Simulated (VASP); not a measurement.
Crystal: Si2As.

```
Si As
1.0
     5.28532    0.00000    0.00000
    -2.64266    4.57722    0.00000
     0.00000    0.00000    5.39368
Si As
4 2
Direct
  0.33333 0.66667 0.42896
  0.33333 0.66667 0.07104
  0.66667 0.33333 0.57104
  0.66667 0.33333 0.92896
  0.00000 0.00000 0.00000
  0.00000 0.00000 0.50000
```

The cell was generated, and may not be a known phase.

* Program: VASP 6.6.1
* Task: relaxation of cell and atoms
* Functional: PBE
* Potentials or basis: VASP PAW PBE potentials, release 64 (Si, As)
* Cutoff: 500 eV
* k mesh: 4 × 4 × 3
* Occupations: gaussian, width 0.2 eV
* Spin: no spin polarisation

At the start: pressure 2.9 GPa; volume 21.75 Å³/atom.

**Question.** Where does the relaxation end?

**Answer.** Over 15 steps the energy falls by 800.0 meV/atom and the volume is 17.75 Å³/atom (-18.4 %); space group P6_3/mmc (No. 194, to 0.1 Å) before and after.

Step by step:
```tsv
step	energy change (eV)	largest force (eV/Å)	pressure (GPa)	volume (Å³)
1	0.0000	8.8429	2.85	130.48
2	-3.0819	0.2700	-8.87	134.07
3	-3.0813	0.2481	-9.04	134.06
4	-3.0819	0.2170	-9.23	134.06
5	-3.5926	0.7373	-11.06	133.12
6	-3.4997	0.8821	-9.11	132.02
7	-3.6685	0.4180	-10.72	132.78
8	-3.6737	0.0992	-10.38	132.55
9	-4.7282	0.3451	-2.82	110.41
10	-4.7733	0.3576	-0.48	106.01
11	-4.7731	0.3571	-0.17	105.52
12	-4.7889	0.1510	0.35	105.17
13	-4.7903	0.0612	0.56	105.03
14	-4.7977	0.0216	0.32	105.81
15	-4.7998	0.0178	0.12	106.52
```

Final structure:
```
Si As
1.0
     4.65788    0.00000    0.00000
    -2.32894    4.03384    0.00000
     0.00000    0.00000    5.66935
Si As
4 2
Direct
  0.33333 0.66667 0.46300
  0.33333 0.66667 0.03700
  0.66667 0.33333 0.53700
  0.66667 0.33333 0.96300
  0.00000 0.00000 0.00000
  0.00000 0.00000 0.50000
```

Caveat: the k points lie up to 0.39 Å⁻¹ apart in the final cell; the volume moved by over 15 % at a fixed basis, so the end points are rough; the highest band isn't always empty, so the run may have too few bands.

The PBE cell relaxation behind this (6 atoms in its input) needed 4.6 min on one MPI rank of Intel Xeon 8481C. Launch command: `mpirun -np 1 vasp_std > vasp.out`. The host was shared with other jobs, which can slow a run.

Refining the calculation:

The output of the VASP run above holds a warning:

```
Your highest band is occupied at some k-points! Unless you are
performing a calculation for an insulator or semiconductor, without
unoccupied bands, you have included TOO FEW BANDS!! Please increase
the parameter NBANDS in file INCAR to ensure that the highest band
is unoccupied at all k-points. It is always recommended to include
a few unoccupied bands to accelerate the convergence of
molecular-dynamics runs (even for insulators or semiconductors),
since the presence of unoccupied bands improves wavefunction
prediction and helps to suppress 'band-crossings'.
```

With 17 bands the highest one wasn't always empty. A run without an empty band can't tell whether further states should be occupied, and if they should, its results are off.

The run was repeated with this line in the INCAR, all else as before:

```
NBANDS = 24
```

The warning no longer appears.

|  | first run | second run |
| --- | --- | --- |
| relaxed volume per atom (Å³) | 17.75 | 17.75 |
| relaxed length of the first cell vector (Å) | 4.658 | 4.658 |
| relaxed length of the third cell vector (Å) | 5.669 | 5.669 |

Here the values hardly move, which could only be known by checking.

Both runs used VASP 6.6.1, the later one in a build with local bug fixes. The second took 229 s on one core of an Intel Xeon Platinum 8375C, on a shared host.
